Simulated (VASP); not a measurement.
# Driving VASP from ASE on MgCu2, part 2 of 3

Do ASE scripts that read MgCu2 from different structure formats give one answer, and do several routes find one equilibrium volume? All runs use LDA. Left out of this account: 1 further run (self-consistent run: a reference on another mesh). The start is a cell from a database of measured crystal structures.

VASP 6.6.1; LDA; plane waves and PAW (Mg, Cu).

So far. Step 2 (A single point (LDA, through ASE)): The pressure is -8.23 GPa and the largest force 0.000 eV/Å, so the cell is not at a minimum at these settings. Step 3 (Self-consistent run (LDA, through ASE)): The energy lies +11.09 meV an atom from the first script, on another mesh.

The database entry behind the starting cell differs from later determinations by our own check (0.1 to 0.3 % short, probably kX units), so it need not match the best structure at ambient conditions.

## (4) Relaxing cell and atoms (LDA, through ASE)

The start need not lie at this functional's minimum. ISIF = 3 frees volume, shape and positions, and EDIFFG sets the threshold on forces and stress at which the search stops.

Input file run.py:

```python
import numpy as np
from ase.calculators.vasp import Vasp
from ase import Atoms

atoms = Atoms(['Mg', 'Mg', 'Cu', 'Cu', 'Cu', 'Cu'],
              cell=[[0.0, 3.5105, 3.5105], [3.5105, 0.0, 3.5105], [3.5105, 3.5105, 0.0]],
              scaled_positions=[[0.0, 0.0, 0.0], [0.25, 0.25, 0.25], [0.625, 0.625, 0.625], [0.125, 0.625, 0.625], [0.625, 0.625, 0.125], [0.625, 0.125, 0.625]],
              pbc=True)

calc = Vasp(
    xc='lda',
    pp='LDA',
    prec='Accurate',
    encut=400,
    ediff=1e-06,
    nelm=100,
    ismear=-1,
    sigma=0.05,
    lreal=False,
    algo='Normal',
    nbands=30,
    lasph=True,
    lorbit=11,
    lwave=False,
    lcharg=False,
    kpar=4,
    ibrion=2,
    nsw=60,
    isif=3,
    ediffg=-0.01,
    pp_version='64',
    setups={'Mg': '', 'Cu': ''},
    kpts=(8, 8, 8),
    gamma=True,
    txt='vasp.out',
)
atoms.calc = calc

print("energy (eV):", round(atoms.get_potential_energy(), 6))
print("Fermi level (eV):", round(calc.get_fermi_level(), 4))
print("forces (eV/A):")
print(np.round(atoms.get_forces(), 4))
print("stress (GPa, Voigt, tension positive):", np.round(atoms.get_stress() * 160.21766, 3))
print("cell (A, degrees):", np.round(atoms.cell.cellpar(), 4))
print("volume (A^3):", round(atoms.get_volume(), 4))
print("positions:")
print(np.round(atoms.get_scaled_positions(), 5))
```

Potentials, in the order of the species: Mg and Cu (LDA family, release 64).

Started as:

```sh
> export ASE_VASP_COMMAND="mpirun -np 4 vasp_std"
> python run.py
```

The program printed:

```text
energy (eV): -23.685541
Fermi level (eV): 6.1771
forces (eV/A):
[[ 0. -0.  0.]
 [-0.  0. -0.]
 [-0. -0.  0.]
 [-0. -0.  0.]
 [-0. -0.  0.]
 [-0. -0.  0.]]
stress (GPa, Voigt, tension positive): [-0.09 -0.09 -0.09  0.    0.   -0.  ]
cell (A, degrees): [ 4.8276  4.8276  4.8276 60.     60.     60.    ]
volume (A^3): 79.558
positions:
[[0.    0.    0.   ]
 [0.25  0.25  0.25 ]
 [0.625 0.625 0.625]
 [0.125 0.625 0.625]
 [0.625 0.625 0.125]
 [0.625 0.125 0.625]]
```

It took 17 s on 4 MPI ranks of Intel Xeon 6975P-C (Granite Rapids), shared host; peak memory 0.72 GiB; 62 s of CPU time.

The INCAR that ASE wrote:

```
ENCUT = 400.000000
SIGMA = 0.050000
EDIFF = 1.00e-06
EDIFFG = -1.00e-02
ALGO = Normal
PREC = Accurate
IBRION = 2
ISIF = 3
ISMEAR = -1
KPAR = 4
LORBIT = 11
NBANDS = 30
NELM = 100
NSW = 60
LASPH = .TRUE.
LCHARG = .FALSE.
LWAVE = .FALSE.
LREAL = .FALSE.
```

The KPOINTS that ASE wrote:

```
KPOINTS created by Atomic Simulation Environment
0
Gamma
8 8 8
0 0 0
```

VASP's own log, vasp.out:

```text
[... set-up lines as in an earlier step ...]
 entering main loop
       N       E                     dE             d eps       ncg     rms          rms(c)
[... 14 cycles as in an earlier step ...]
   1 F= -.23503894E+02 E0= -.23493847E+02  d E =-.235039E+02
 curvature:   0.00 expect dE= 0.000E+00 dE for cont linesearch  0.000E+00
 trial: gam= 0.00000 g(F)=  0.309E-48 g(S)=  0.477E+00 ort = 0.000E+00 (trialstep = 0.100E+01)
 search vector abs. value=  0.477E+00
 bond charge predicted
       N       E                     dE             d eps       ncg     rms          rms(c)
DAV:   1    -0.399421428304E+02   -0.16438E+02   -0.18008E+02  1914   0.237E+02    0.374E+01
DAV:   2    -0.409148136306E+02   -0.97267E+00   -0.23910E+02  1936   0.356E+02    0.226E+01
DAV:   3    -0.243799468970E+02    0.16535E+02   -0.55687E+01  2004   0.140E+02    0.467E+00
DAV:   4    -0.240951599700E+02    0.28479E+00   -0.23239E+00  2496   0.190E+01    0.311E+00
DAV:   5    -0.236880209388E+02    0.40714E+00   -0.85249E-01  2534   0.119E+01    0.106E+00
DAV:   6    -0.237010006718E+02   -0.12980E-01   -0.34374E-01  2332   0.112E+01    0.103E+00
DAV:   7    -0.236764561112E+02    0.24545E-01   -0.96343E-02  2398   0.636E+00    0.622E-02
DAV:   8    -0.236766917909E+02   -0.23568E-03   -0.27954E-03  2026   0.525E-01    0.489E-02
DAV:   9    -0.236766489680E+02    0.42823E-04   -0.32251E-04  2390   0.345E-01    0.178E-02
DAV:  10    -0.236766488107E+02    0.15728E-06   -0.45628E-05  2476   0.133E-01    0.117E-02
DAV:  11    -0.236766461624E+02    0.26483E-05   -0.67350E-06  1844   0.570E-02    0.282E-03
DAV:  12    -0.236766460159E+02    0.14653E-06   -0.67390E-07   966   0.140E-02
   2 F= -.23676646E+02 E0= -.23666776E+02  d E =-.172752E+00
 trial-energy change:   -0.172752  1 .order   -0.157446   -0.476728    0.161835
 step:   0.7719(harm=  0.7466)  dis= 0.00000  next Energy=   -23.694923 (dE=-0.191E+00)
 bond charge predicted
       N       E                     dE             d eps       ncg     rms          rms(c)
DAV:   1    -0.243656280447E+02   -0.68898E+00   -0.97633E+00  1854   0.637E+01    0.660E+00
DAV:   2    -0.240357040603E+02    0.32992E+00   -0.64925E+00  2016   0.565E+01    0.362E+00
DAV:   3    -0.237191015667E+02    0.31660E+00   -0.15122E+00  1964   0.280E+01    0.122E+00
DAV:   4    -0.236955317677E+02    0.23570E-01   -0.47255E-02  2588   0.448E+00    0.716E-02
DAV:   5    -0.236954943825E+02    0.37385E-04   -0.26194E-03  2316   0.765E-01    0.656E-02
DAV:   6    -0.236954395169E+02    0.54866E-04   -0.23701E-04  2816   0.294E-01    0.112E-02
DAV:   7    -0.236954390852E+02    0.43166E-06   -0.28005E-05  2676   0.759E-02    0.401E-03
DAV:   8    -0.236954392772E+02   -0.19198E-06   -0.74452E-07  1088   0.113E-02
   3 F= -.23695439E+02 E0= -.23685541E+02  d E =-.191546E+00
 curvature:  -0.37 expect dE=-0.177E-04 dE for cont linesearch -0.177E-04
 trial: gam= 0.00000 g(F)=  0.323E-48 g(S)=  0.480E-04 ort =-0.479E-02 (trialstep = 0.954E+00)
 search vector abs. value=  0.480E-04
 reached required accuracy - stopping structural energy minimisation
```

From OUTCAR (step 4):

```text
 Found     29 irreducible k-points:

   NELECT =      48.0000    total number of electrons

 E-fermi :   6.1771

 k-point     1 :       0.0000    0.0000    0.0000
  band No.  band energies     occupation
    ...
     21       4.5649      2.00000
     22       6.0622      1.81753
     23       6.2102      0.68102
     24       6.2102      0.68102
     25       6.2102      0.68102
     26       9.0945      0.00000
     27       9.0945      0.00000
     28       9.3195      0.00000
     29       9.3195      0.00000
     30       9.3195      0.00000

 k-point     2 :       0.1250    0.0000    0.0000
  band No.  band energies     occupation
    ...
     19       4.3716      2.00000
     20       4.3716      2.00000
     21       4.5650      2.00000
     22       5.1954      2.00000
     23       6.1270      1.46332
     24       6.3664      0.04443
     25       6.3664      0.04443
     26       8.6821      0.00000
     27       8.6821      0.00000
     28       9.6648      0.00000
    ...

  Total        0.0446221      0.0446221      0.0446221      0.0000000     -0.0000000     -0.0000000
  in kB        0.8986222      0.8986222      0.8986222      0.0000000     -0.0000000     -0.0000000
  external PRESSURE =       0.8986222 kB  Pullay stress =       0.0000000 kB

  energy-cutoff  :      400.00
  volume of cell :       79.56
      direct lattice vectors                 reciprocal lattice vectors
     0.000000000  3.413641665  3.413641665    -0.146471144  0.146471144  0.146471144
     3.413641665 -0.000000000  3.413641665     0.146471144 -0.146471144  0.146471144
     3.413641665  3.413641665 -0.000000000     0.146471144  0.146471144 -0.146471144

 POSITION                                       TOTAL-FORCE (eV/Angst)
 -----------------------------------------------------------------------------------
      0.00000      0.00000      0.00000         0.000000     -0.000000      0.000000
      1.70682      1.70682      1.70682        -0.000000      0.000000     -0.000000
      4.26705      4.26705      4.26705        -0.000000     -0.000000      0.000000
      4.26705      2.56023      2.56023        -0.000000     -0.000000      0.000000
      2.56023      2.56023      4.26705        -0.000000     -0.000000      0.000000
      2.56023      4.26705      2.56023        -0.000000     -0.000000      0.000000
 -----------------------------------------------------------------------------------
    total drift:                                0.000000      0.000000      0.000000

  FREE ENERGIE OF THE ION-ELECTRON SYSTEM (eV)
  ---------------------------------------------------
  free  energy   TOTEN  =       -23.6954392772 eV

  energy  without entropy=      -23.6756427873  energy(sigma->0) =      -23.68554103

 reached required accuracy - stopping structural energy minimisation

 total charge
# of ion       s       p       d       tot
------------------------------------------
    1        0.204   0.158   0.028   0.391
    2        0.204   0.158   0.028   0.391
    3        0.514   0.443   9.163  10.120
    4        0.514   0.443   9.163  10.120
    5        0.514   0.443   9.163  10.120
    6        0.514   0.443   9.163  10.120
--------------------------------------------------
tot          2.466   2.088  36.709  41.263

[... 8 parts as in an earlier step ...]

[... 5 further parts left out ...]
```

CONTCAR:

```
Mg Cu
   1.00000000000000
     0.0000000000000000    3.4136416653313888    3.4136416653313888
     3.4136416653313888   -0.0000000000000000    3.4136416653313888
     3.4136416653313888    3.4136416653313888   -0.0000000000000000
  Mg              Cu
     2     4
Direct
     0.0000000000000000    0.0000000000000000    0.0000000000000000
     0.2500000000000000    0.2500000000000000    0.2500000000000000
     0.6250000000000000    0.6250000000000000    0.6250000000000000
     0.1250000000000000    0.6250000000000000    0.6250000000000000
     0.6250000000000000    0.6250000000000000    0.1250000000000000
     0.6250000000000000    0.1250000000000000    0.6250000000000000
```

After so large a change of volume the plane waves of the start cell no longer fit, so the final stress carries a basis-set error. The run keeps the 48 symmetry operations of its start, so it cannot find a distortion of lower symmetry.

Step by step:

```tsv
step	energy less that of the first step (eV)	largest force (eV/Å)	pressure (GPa)	volume (Å³)
1	0.0000	0.0000	-8.23	86.52
2	-0.1728	0.0000	3.12	77.57
3	-0.1915	0.0000	0.09	79.56
```

```tsv
conventional cell, symmetrised	before	after	change
a (Å)	7.021	6.827	-2.8 %
b (Å)	7.021	6.827	-2.8 %
c (Å)	7.021	6.827	-2.8 %
volume (Å³/atom)	14.42	13.26	-8.1 %
```

The relaxed structure:

```xyz
6
Lattice="0.0000 3.4136 3.4136 3.4136 0.0000 3.4136 3.4136 3.4136 0.0000" Properties=species:S:1:pos:R:3 pbc="T T T"
Mg    0.0000    0.0000    0.0000
Mg    1.7068    1.7068    1.7068
Cu    4.2671    4.2671    4.2671
Cu    4.2671    2.5602    2.5602
Cu    2.5602    2.5602    4.2671
Cu    2.5602    4.2671    2.5602
```

Numbers from this step:

```yaml
irreducible_k_points: 29
free_energy_toten: -23.70 eV
energy_at_zero_smearing: -23.69 eV
fermi_energy: 6.177 eV
pressure: 0.08986 GPa
scf_cycles_over_all_ionic_steps: 34
```

It ends with forces that vanish by symmetry and a pressure of 0.09 GPa.

## (5) Energy against volume, from ASE (LDA)

An ASE loop scales the volume and fits the energies, which gives the bulk modulus from energies alone.

Input file run.py:

```python
import numpy as np
from ase.calculators.vasp import Vasp
from ase.io import read
from ase.eos import EquationOfState
from ase.units import GPa

atoms = read('MgCu2.cif')

calc = Vasp(
    xc='lda',
    pp='LDA',
    prec='Accurate',
    encut=400,
    ediff=1e-06,
    nelm=100,
    ismear=-1,
    sigma=0.05,
    lreal=False,
    algo='Normal',
    nbands=30,
    lasph=True,
    lorbit=11,
    lwave=False,
    lcharg=False,
    kpar=4,
    isif=2,
    pp_version='64',
    setups={'Mg': '', 'Cu': ''},
    kpts=(8, 8, 8),
    gamma=True,
    txt='vasp.out',
)
atoms.calc = calc

cell, volumes, energies = atoms.get_cell(), [], []
for x in [0.94, 0.96, 0.98, 1.0, 1.02, 1.04, 1.06]:
    atoms.set_cell(cell * x ** (1 / 3), scale_atoms=True)
    volumes.append(atoms.get_volume())
    energies.append(atoms.get_potential_energy())
    print(f"{x:.2f}  V = {volumes[-1]:.4f} A^3  E = {energies[-1]:.6f} eV")
v0, e0, b0 = EquationOfState(volumes, energies, eos="birchmurnaghan").fit()
print(f"V0 = {v0:.4f} A^3  E0 = {e0:.6f} eV  B0 = {b0 / GPa:.2f} GPa")
```

Input file MgCu2.cif:

```cif
data_MgCu2
_cell_length_a 4.96459671
_cell_length_b 4.96459671
_cell_length_c 4.96459671
_cell_angle_alpha 60.00000000
_cell_angle_beta 60.00000000
_cell_angle_gamma 60.00000000
_space_group_name_H-M_alt 'P1'
_space_group_name_Hall 'P 1'
_space_group_IT_number 1
loop_
_space_group_symop_operation_xyz
'x,y,z'
loop_
_atom_site_label
_atom_site_type_symbol
_atom_site_symmetry_multiplicity
_atom_site_Wyckoff_symbol
_atom_site_fract_x
_atom_site_fract_y
_atom_site_fract_z
_atom_site_occupancy
Mg1 Mg 1 a 0.0000000000 0.0000000000 0.0000000000 1
Mg2 Mg 1 a 0.2500000000 0.2500000000 0.2500000000 1
Cu1 Cu 1 a 0.6250000000 0.6250000000 0.6250000000 1
Cu2 Cu 1 a 0.1250000000 0.6250000000 0.6250000000 1
Cu3 Cu 1 a 0.6250000000 0.6250000000 0.1250000000 1
Cu4 Cu 1 a 0.6250000000 0.1250000000 0.6250000000 1
```

The program printed:

```text
<dir> UserWarning: The minimum volume of your fit is not in your volumes.  You may not have a minimum in your dataset!
  warnings.warn(
0.94  V = 81.3326 A^3  E = -23.655928 eV
0.96  V = 83.0631 A^3  E = -23.622705 eV
0.98  V = 84.7936 A^3  E = -23.567865 eV
1.00  V = 86.5241 A^3  E = -23.493847 eV
1.02  V = 88.2545 A^3  E = -23.402926 eV
1.04  V = 89.9850 A^3  E = -23.297147 eV
1.06  V = 91.7155 A^3  E = -23.177770 eV
V0 = 79.8709 A^3  E0 = -23.665219 eV  B0 = 114.90 GPa
```

Elapsed: 53 s, on 4 MPI ranks; peak memory 0.75 GiB.

The INCAR that ASE wrote:

```
ENCUT = 400.000000
SIGMA = 0.050000
EDIFF = 1.00e-06
ALGO = Normal
PREC = Accurate
ISIF = 2
ISMEAR = -1
KPAR = 4
LORBIT = 11
NBANDS = 30
NELM = 100
LASPH = .TRUE.
LCHARG = .FALSE.
LWAVE = .FALSE.
LREAL = .FALSE.
```

The KPOINTS that ASE wrote:

```
KPOINTS created by Atomic Simulation Environment
0
Gamma
8 8 8
0 0 0
```

VASP's own log, vasp.out (the last of its runs):

```text
[banner, memory and clock lines left out]
running    4 mpi-ranks, on    1 nodes
 distrk:  each k-point on    1 cores,    4 groups
 distr:  one band on    1 cores,    1 groups

 POSCAR found type information on POSCAR MgCu
 POSCAR found :  2 types and       6 ions
 LDA part: xc-table for (Slater(with rela. corr.)+CA(PZ))
 , standard interpolation
 POSCAR, INCAR and KPOINTS ok, starting setup
 FFT: planning ... GRIDC
 FFT: planning ... GRID_SOFT
 FFT: planning ... GRID
 WAVECAR not read
 WARNING: random wavefunctions but no delay for mixing, default for NELMDL
 entering main loop
       N       E                     dE             d eps       ncg     rms          rms(c)
DAV:   1     0.330629009873E+03    0.33063E+03   -0.17627E+04  1740   0.188E+03
DAV:   2    -0.183482950035E+01   -0.33246E+03   -0.32149E+03  1740   0.363E+02
DAV:   3    -0.269737572919E+02   -0.25139E+02   -0.22239E+02  1926   0.152E+02
DAV:   4    -0.276196475453E+02   -0.64589E+00   -0.64273E+00  2466   0.298E+01
DAV:   5    -0.276274185048E+02   -0.77710E-02   -0.77698E-02  2638   0.269E+00    0.192E+01
DAV:   6    -0.287810889112E+02   -0.11537E+01   -0.79380E+01  1994   0.189E+02    0.144E+01
DAV:   7    -0.233383423771E+02    0.54427E+01   -0.19818E+01  2156   0.910E+01    0.199E+00
DAV:   8    -0.234866156066E+02   -0.14827E+00   -0.39991E+00  2658   0.332E+01    0.436E+00
DAV:   9    -0.231915633648E+02    0.29505E+00   -0.97026E-01  2194   0.198E+01    0.620E-01
DAV:  10    -0.231892076945E+02    0.23557E-02   -0.45428E-02  2668   0.232E+00    0.250E-01
DAV:  11    -0.231880111775E+02    0.11965E-02   -0.67545E-03  2630   0.153E+00    0.695E-02
DAV:  12    -0.231879607188E+02    0.50459E-04   -0.59119E-04  2500   0.371E-01    0.220E-02
DAV:  13    -0.231879551335E+02    0.55853E-05   -0.25971E-05  2712   0.780E-02    0.367E-03
DAV:  14    -0.231879550351E+02    0.98344E-07   -0.15665E-06  1338   0.206E-02
   1 F= -.23187955E+02 E0= -.23177770E+02  d E =-.203702E-01
```

From OUTCAR (step 5):

```text
   ENCUT  =  400.0 eV  29.40 Ry    5.42 a.u.   8.25  8.25  8.25*2*pi/ulx,y,z

   NELECT =      48.0000    total number of electrons

 E-fermi :   4.8757

 k-point     1 :       0.0000    0.0000    0.0000
  band No.  band energies     occupation
    ...
     18       2.6767      2.00000
     19       3.3181      2.00000
     20       3.3181      2.00000
     21       3.3181      2.00000
     22       4.8660      1.09584
     23       5.0801      0.03298
     24       5.0801      0.03298
     25       5.0801      0.03298
     26       7.6012      0.00000
     27       7.6012      0.00000
    ...

  Total       -6.9248281     -6.9248281     -6.9248281     -0.0000000     -0.0000000     -0.0000000
  in kB     -120.9697504   -120.9697504   -120.9697504     -0.0000000     -0.0000000     -0.0000000
  external PRESSURE =    -120.9697504 kB  Pullay stress =       0.0000000 kB

 POSITION                                       TOTAL-FORCE (eV/Angst)
 -----------------------------------------------------------------------------------
      0.00000      0.00000      0.00000         0.000000      0.000000      0.000000
      2.53098      1.46126      1.03327        -0.000000     -0.000000     -0.000000
      6.32746      3.65316      2.58317        -0.000000     -0.000000     -0.000000
      3.79647      3.65316      2.58317        -0.000000     -0.000000      0.000000
      5.06197      2.92253      0.51663        -0.000000     -0.000000     -0.000000
      5.06197      1.46126      2.58317        -0.000000     -0.000000      0.000000
 -----------------------------------------------------------------------------------
    total drift:                                0.000000      0.000000      0.000000

  FREE ENERGIE OF THE ION-ELECTRON SYSTEM (eV)
  ---------------------------------------------------
  free  energy   TOTEN  =       -23.1879550351 eV

  energy  without entropy=      -23.1675848548  energy(sigma->0) =      -23.17776994

[... 3 parts as in an earlier step ...]

[... 13 further parts left out ...]
```

The minimum lies outside the volumes of the loop, so the fit is an extrapolation and is not used; the loop should be centred on a relaxed cell.

## Correction: the volumes don't enclose the minimum

The output of the script in step 5 has a warning from the fit:

```text
UserWarning: The minimum volume of your fit is not in your volumes.  You may not have a minimum in your dataset!
```

The volumes run from 81.33 to 91.72 Å³, and the fitted minimum lies outside them, so V0 and B0 are extrapolated. The series was run again and carried on in the same steps to smaller cells, 22 single points in all with the same INCAR and KPOINTS. As before, the given cell is only scaled. These are the seven round the lowest energy:

| volume (Å³) | energy (eV) |
| --- | --- |
| 74.4106 | -23.511442 |
| 76.1411 | -23.596506 |
| 77.8716 | -23.646418 |
| 79.6021 | -23.664713 |
| 81.3326 | -23.655928 |
| 83.0631 | -23.622705 |
| 84.7936 | -23.567864 |

A Birch-Murnaghan fit through them gives V0 = 79.87 Å³ and B0 = 115.2 GPa, where the first fit had 79.87 Å³ and 114.9 GPa. The inner five points alone give 79.87 Å³ and 115.0 GPa, which shows how firm the fit is. The first series took 53 s, and the extended one 3.3 min. The first run was on 4 MPI ranks of Intel Xeon 6975P-C (Granite Rapids), shared host. The new runs used another build of VASP 6.6.1, on 4 MPI ranks of AMD EPYC (Zen 4) in a virtual machine, shared host.

[end of part 2 of 3]

[Lines on the potential files, build, host, timing and source positions are cut from VASP's logs without a mark.]

[Logs are printed without paths, hosts, clocks, repeated set-up lines and the standing remarks that a program may print on its own settings, such as how far it seeks lower states.]

[Hosts, paths, dates, database ids (printed as entryN), source tags and the programs' standing remarks are cut or masked in the printed files.]
